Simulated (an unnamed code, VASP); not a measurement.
# Te2Mo in two plane-wave programs, part 2 of 2

Aim: how closely do two programs agree when they are given the same cell, functional and k mesh? The cell is taken from a series of runs on this material, whose earlier steps may have relaxed, scaled, displaced or heated it; both programs get it as it stands.

VASP 6.6.1 and the unnamed code.

So far: The structure; VASP: zone-centre phonons, PBEsol.

## 3. The unnamed code: zone-centre phonons, PBEsol

Level of this step: the unnamed code beside VASP: Kohn-Sham DFT, plane waves, PBEsol (unnamed code).

The unnamed code runs on its PAW soft_1 files.

The same cell, functional, mesh and smearing now go to the unnamed code, which takes its cutoff from its data sets.

input.yaml reads:

```yaml
crystal:
  lattice:
    - [3.4296028271, 0.0, 0.0]
    - [-1.7148014135, 3.0592268683, 0.0]
    - [0.0, 0.0, 30.424]
  atoms:
    - { symbol: Mo, position: [0.0, 0.0, 0.328687878] }
    - { symbol: Te, position: [0.3303543774, 0.6607087548, 0.3891924559] }
    - { symbol: Te, position: [0.6696456226, 0.3392912452, 0.2681833001] }
  periodic: [true, true, false]
kpoints:
  mp_grid: { grid: [15, 15, 1] }
hamiltonian:
  xc: pbesol
  pseudopotentials: { kind: paw, paw: { folder: soft_1 }, xc_functional: pbe }
scf:
  occupations: { method: methfessel_paxton, width: 0.2 }
output:
  eigenvalues: true
phonons:
  method: dfpt
```

The run is started by

```console
> dft run input.yaml --threads 4 --pin off --max-ram 16384MiB --backend cpu --events-out ev --progress --plain --runs-dir out
```

Numbers of over 12 decimals in the logs are rounded to 6 here.

What it wrote:

```text
Warning: crystal.symmetry: narrowed to the stabiliser of the run's FFT grids — unitary ops 4 → 2. A phonons.method: dfpt run fills in the rows of the dynamical matrix that it does not solve by its symmetry operations, which is exact only for operations that map its FFT grids onto themselves: filled in by any other, the frequencies could depend on the order in which like atoms are typed, or, by more than the grids' own error, on where the crystal sits among the grids' points. Excluded: 2 operations. The run can therefore solve more perturbations, solve them on more k-points, or both, and cost more. [rest of the remark cut]
Engine: dft, aarch64-unknown-linux-gnu
Pseudopotentials: kind: paw
Pseudopotential: Mo, paw, valence charge 14, recommended cutoff 420 eV (normal), soft_1/Mo.paw
Pseudopotential: Te, paw, valence charge 16, recommended cutoff 420 eV (normal), soft_1/Te.paw
Functional definition: PBEsol
  exchange = pbesol_x
  correlation = pbesol_c
Crystal: 3 atoms, lattice volume = 319.207 Å³
Basis set: ecut = 420 eV, 6179 PW (Γ), exchange–correlation on 48×48×432 points (8 copies of the dense FFT grid, shifted against one another)
Bands: 28, of which v1, the nominal top of the filled ones, is band 23 counted from 1 (22 counted from 0)
Symmetry: 4 space group operations
k-points: 64 of 225 (irreducible under 2 space group operations, time reversal used)
Non-local potential: Mo, projectors of the file, l = 0: 3, l = 1: 2, l = 2: 2, l = 3: 1
Non-local potential: Te, projectors of the file, l = 0: 2, l = 1: 2, l = 2: 2, l = 3: 1
PAW form: soft (Blöchl's): semilocal exchange-correlation on the pseudo side does not see the compensation charge
PAW frozen core: Mo, regenerated for the run's functional, and the local potential with it (the file was generated under x = pbe(κ = 0.804, μ = 0.219515), c = pbe(β = 0.066725))
PAW frozen core: Te, regenerated for the run's functional, and the local potential with it (the file was generated under x = pbe(κ = 0.804, μ = 0.219515), c = pbe(β = 0.066725))
PAW one-centre angular grid: Mo, 590 points (default); XC on 64 Gauss nodes
PAW one-centre angular grid: Te, 590 points (default); XC on 64 Gauss nodes
Initial density: superposition of atomic densities (neutral atoms: chi_scale 0, normalization atom)
Initial wavefunctions: pseudopotential atomic-orbital guess
Functional: x = pbesol(κ = 0.804, μ = 0.123457), c = pbesol(β = 0.046)
SCF iter   1: F=—  HF=-18701.685942 eV  |F-HF|=—  |Δ(HF+E_count)|=         —  Δρ=2.40e-2  dr2=2.52e0  ethr=3.10e-3  ⟨swp⟩=15.7  Hψ=13961  notcnv=0
preconditioner: auto → LDOS  [metal: Δε(μ)=0.043 eV  Ē_g=7.667 eV  σ=0.200 eV  W_gap=0.18  n_scr=18 (ndim 8)  ℏωp=8.8 eV  f_vac=0.737  D(μ)=1.12/eV (n_scr^D=6)  β→1.0]
SCF iter   2: F=—  HF=-18701.396613 eV  |F-HF|=—  |Δ(HF+E_count)|=   2.89e-1  S|Δr|=    0.00e0  Δρ=1.98e-2  dr2=1.72e0  ethr=3.10e-3  ⟨swp⟩=4.2  Hψ=5016  notcnv=0
SCF iter   3: F=—  HF=-18700.967633 eV  |F-HF|=—  |Δ(HF+E_count)|=   4.29e-1  S|Δr|=    0.00e0  Δρ=3.52e-3  dr2=6.19e-2  ethr=3.10e-3  ⟨swp⟩=3.8  Hψ=4651  notcnv=0  defer=1
SCF iter   4: F=—  HF=-18700.954904 eV  |F-HF|=—  |Δ(HF+E_count)|=   1.27e-2  S|Δr|=    0.00e0  Δρ=6.04e-4  dr2=1.77e-3  ethr=1.35e-4  ⟨swp⟩=3.1  Hψ=3577  notcnv=0  defer=2
SCF iter   5: F=—  HF=-18700.954534 eV  |F-HF|=—  |Δ(HF+E_count)|=   3.70e-4  S|Δr|=    0.00e0  Δρ=2.28e-4  dr2=4.09e-4  ethr=3.86e-6  ⟨swp⟩=4.1  Hψ=4557  notcnv=0  defer=2
SCF iter   6: F=—  HF=-18700.954509 eV  |F-HF|=—  |Δ(HF+E_count)|=   2.49e-5  S|Δr|=    0.00e0  Δρ=5.36e-5  dr2=6.89e-6  ethr=8.88e-7  ⟨swp⟩=3.3  Hψ=3453  notcnv=0  defer=2
SCF iter   7: F=—  HF=-18700.954523 eV  |F-HF|=—  |Δ(HF+E_count)|=   1.36e-5  S|Δr|=    0.00e0  Δρ=1.18e-5  dr2=4.46e-7  ethr=1.50e-8  ⟨swp⟩=4.3  Hψ=4357  notcnv=0  defer=2
SCF iter   8: F=—  HF=-18700.954611 eV  |F-HF|=—  |Δ(HF+E_count)|=   8.82e-5  S|Δr|=    0.00e0  Δρ=2.31e-6  dr2=2.03e-8  ethr=9.69e-10  ⟨swp⟩=4.1  Hψ=4241  notcnv=0  defer=2
SCF iter   9: F=—  HF=-18700.954611 eV  |F-HF|=—  |Δ(HF+E_count)|=   3.36e-8  S|Δr|=    0.00e0  Δρ=5.29e-7  dr2=2.08e-9  ethr=4.41e-11  ⟨swp⟩=3.8  Hψ=4178  notcnv=0  defer=2
SCF iter  10: F=—  HF=-18700.954611 eV  |F-HF|=—  |Δ(HF+E_count)|=   2.56e-9  S|Δr|=    0.00e0  Δρ=1.31e-7  dr2=8.64e-11  ethr=4.52e-12  ⟨swp⟩=4.0  Hψ=4185  notcnv=0  defer=2
SCF iter  11: F=-18700.954611 eV  HF=-18700.954611 eV  |F-HF|=3.64e-11  |Δ(HF+E_count)|=   3.93e-9  S|Δr|=    0.00e0  Δρ=4.23e-8  dr2=6.36e-12  ethr=1.00e-12  ⟨swp⟩=17.1  Hψ=15036  notcnv=0
SCF 1 converged in 11 iterations: F = -18700.954611 eV  dr2 = 6.36e-12
  greatest PAW one-centre occupation: 0.998 electrons in one spin orbital (limit 2), on the Mo atom at site 0 (counted from 0), in its partial waves of l = 0
DFPT response loops at Γ: preconditioner auto → none (partly filled bands, converged f_vac=0.742); β = 0.50; Broyden in place of MSR1
SCF converged after 11 iterations
Stability not checked: this state was not tested for a lower state beside it, because cold or Methfessel-Paxton smearing, or corrected tetrahedra, fill the levels in a way that the test cannot read (fill_not_monotonic; see scf.lower_state_search)
Free energy (F): -18700.954611 eV
Harris-Foulkes:  -18700.954611 eV  (|F-HF|=3.64e-11)
Internal energy: -18700.957624 eV  (E = F + TS)
E sigma→0 (E₀):  -18700.955364 eV
Entropy (-TS):   0.003013 eV (1.004 meV/atom)
Fermi energy:    -4.250591 eV
Step filling:    the computed levels leave a gap of 0.0227 eV = 0.1 smearing widths at the electron count; against every level under it full and every level over it empty, smearing changes F+E_penalty+E_count by +1.436 meV and its σ→0 estimate by +0.682 meV
--- Per-component energies (eV) ---
  E_band       = -1363.756978
  E_kinetic    = 768.253885
  E_local      = -108692.761620  (includes V_loc(G=0)·N_el)
  E_nonlocal   = 289.022276
  E_hartree    = 53824.947754
  E_xc         = -418.062778
  E_vxc        = -422.784705  (∫ρ·V_xc dr)
  E_paw        = -12342.923227  (= ΣΔE_a)
  E_vpaw       = -955.382311  (= ΣTr[D̂ρ^β])
  E_aug_tail   = 0.000219  (compensation charges beyond the density's cutoff)
  E_ewald      = 47869.606944
  E_core_change = 0.958922  (= ΣΔE_core)
  E_smearing   = 0.003013  (= −TS)
  E_closure    = -0.000000  (closes the sum)
  Σ components = -18700.954611   (vs F -18700.954611, Δ=0.00e0)
--- Band table (eV; the first three rows and the last of 64) ---
  k-point 0: bands = [... 19 lower, -6.6731, -5.6133, -5.1730, -4.9519, -2.9581, -2.6454, -0.7044, -0.6318, ... 1 higher]
  k-point 1: bands = [... 19 lower, -6.6166, -5.6264, -5.3063, -5.0280, -3.2098, -2.6205, -1.1568 (-1.1568°), -0.6040, ... 1 higher]
  k-point 2: bands = [... 19 lower, -6.4819, -5.8891, -5.5141, -5.1913, -3.6068, -2.6100, -1.9714, -0.8293, ... 1 higher]
  k-point 63: bands = [... 19 lower, -7.7593, -7.5105, -6.7579, -4.5446, -4.1795, -3.1209, -2.8668, -1.1199, ... 1 higher]
  ° read free of the cell's end (the report's vacuum.weakly_bound_levels)
--- Phonons (Γ-DFPT): 9 representative perturbations + reference, on 64 of 225 k-points (Σ response iterations 41) ---
  ASR residual: 9.758e-5 → 0.000e0 eV/Å²; symmetrization residual: 8.396e-5 eV/Å²
  The last average, over the group as it would stand without the narrowing to the FFT grids, took up to 1.411e-5 eV/Å² of the zone centre's force constants
  ASR residual per site (eV/Å²): 9.76e-5 7.50e-5 7.94e-5
  Γ frequencies (cm⁻¹): 0.00 0.00 0.00 111.67 113.13 160.76 171.71 179.24 250.76
  non-analytic LO–TO correction: not included (Born effective charges unavailable; polar crystals: no LO–TO splitting at Γ)
```

The job ended after 2.8 min (4 threads of Arm Neoverse V1, shared host; peak memory 2 GiB).

The column dr2 measures how far the density is from self-consistency, as an energy; F and HF (Harris–Foulkes) agree once it is small.

## 4. Differences

Known differences besides the potentials themselves: the unnamed code cuts the interaction across the vacuum, VASP repeats the sheet with a dipole correction (LDIPOL); the data sets hold 46 valence electrons in the unnamed code (on its PAW soft_1 files) and 26 in VASP; the cutoff is 420 eV in the unnamed code and 500 eV in VASP; the unnamed code makes its cores anew for this functional, VASP keeps those of its PBE data sets. Total energies have different zeros and are not compared.

Both answers:

```csv
quantity,unnamed code,VASP,difference
frequency 1 of the sorted lists (cm⁻¹),0.0,-119.1,+119.1
```

That frequency is where the two lists differ most. Here are all the zone-centre modes by rising frequency (cm⁻¹; imaginary ones negative). Three are rigid translations and should lie at zero:

```csv
program,modes
unnamed code,"0.0, 0.0, 0.0, 111.7, 113.1, 160.8, 171.7, 179.2, 250.8"
VASP,"-119.1, -0.1, 0.0, 111.8, 113.2, 161.3, 171.8, 179.4, 358.9"
```

Not compared: the zone-centre modes one by one (VASP has an acoustic mode far from zero). Where the cell holds vacuum, a pressure given here is an average over it and none of the material.

## 5. Outcome

* difference in frequency 1 of the sorted lists (zone-centre phonons, PBEsol): 119 cm⁻¹

The difference in frequency 1 of the sorted lists is 119 cm⁻¹ (zone-centre phonons, PBEsol). The data sets hold unlike numbers of valence electrons (46 in the unnamed code and 26 in VASP), so part of the differences may come from the potentials. What causes the difference of the zone-centre phonons, PBEsol pair stays open here. Such differences can come from data sets, numerical settings and the points named under the comparisons, not from the functional's error against experiment.

## Rerun: the dipole correction in a response run

The run discussed here is shown in an earlier part, not in this one.

The input of VASP's phonon run of Te2Mo at PBEsol combines linear response (IBRION = 8) with the dipole correction (LDIPOL). VASP doesn't warn of that, but in this version the combination can spoil the modes that move atoms along the normal. The modes show it: a free slab can be moved in any direction at no cost, so three of them must be zero, yet only two lie within 10 cm⁻¹ of zero.

The rerun leaves the dipole correction out. Changes to INCAR:

```diff
-LDIPOL = .TRUE.
-IDIPOL = 3
-DIPOL = 0.5 0.5 0.329
-LVHAR = .TRUE.
-KPAR = 2
+KPAR = 8
```

KPAR shares the k points among the ranks. Before and after:

| run | LDIPOL |
| --- | --- |
| first run | on |
| rerun | off |
| finite displacements | on |

The modes in cm⁻¹, with imaginary ones negative and each column sorted, so that a row need not be the same vibration throughout:

| no. | first run | rerun | finite displacements | unnamed code, unchanged |
| --- | --- | --- | --- | --- |
| 1 | -119.1 | -0.1 | -0.1 | 0.0 |
| 2 | -0.1 | -0.1 | 0.0 | 0.0 |
| 3 | 0.0 | 0.0 | 0.0 | 0.0 |
| 4 | 111.8 | 111.8 | 111.7 | 111.7 |
| 5 | 113.2 | 113.2 | 113.1 | 113.1 |
| 6 | 161.3 | 161.2 | 161.2 | 160.8 |
| 7 | 171.8 | 171.7 | 171.7 | 171.7 |
| 8 | 179.4 | 179.4 | 179.4 | 179.2 |
| 9 | 358.9 | 252.6 | 251.7 | 250.8 |

Finite displacements (IBRION = 6) are an independent check, and do work with the dipole correction. Row by row, the rerun and that check differ by at most 0.9 cm⁻¹. The first run was on 2 MPI ranks of Intel Xeon 6975P-C (Granite Rapids), shared host. The new runs used another build of VASP 6.6.1, on 8 MPI ranks of AMD EPYC (Zen 4) in a virtual machine, shared host.

Row by row, the first run and the rerun differ most at no. 1 (-119.1 against -0.1 cm⁻¹) and no. 9 (358.9 against 252.6 cm⁻¹). Row by row, the rerun and the unnamed code differ by at most 1.8 cm⁻¹. These values supersede the first ones. Other numbers and conclusions above still rest on the first settings, and may be off too.

[Lines on the potential files, build, host, timing and source positions are cut from VASP's logs without a mark.]

[Logs are printed without paths, hosts, clocks, repeated set-up lines and the standing remarks that a program may print on its own settings, such as how far it seeks lower states.]

[Hosts, paths, dates, database ids (printed as entryN), source tags and the programs' standing remarks are cut or masked in the printed files.]

[VASP runs that did not converge can be left out without a line of their own.]
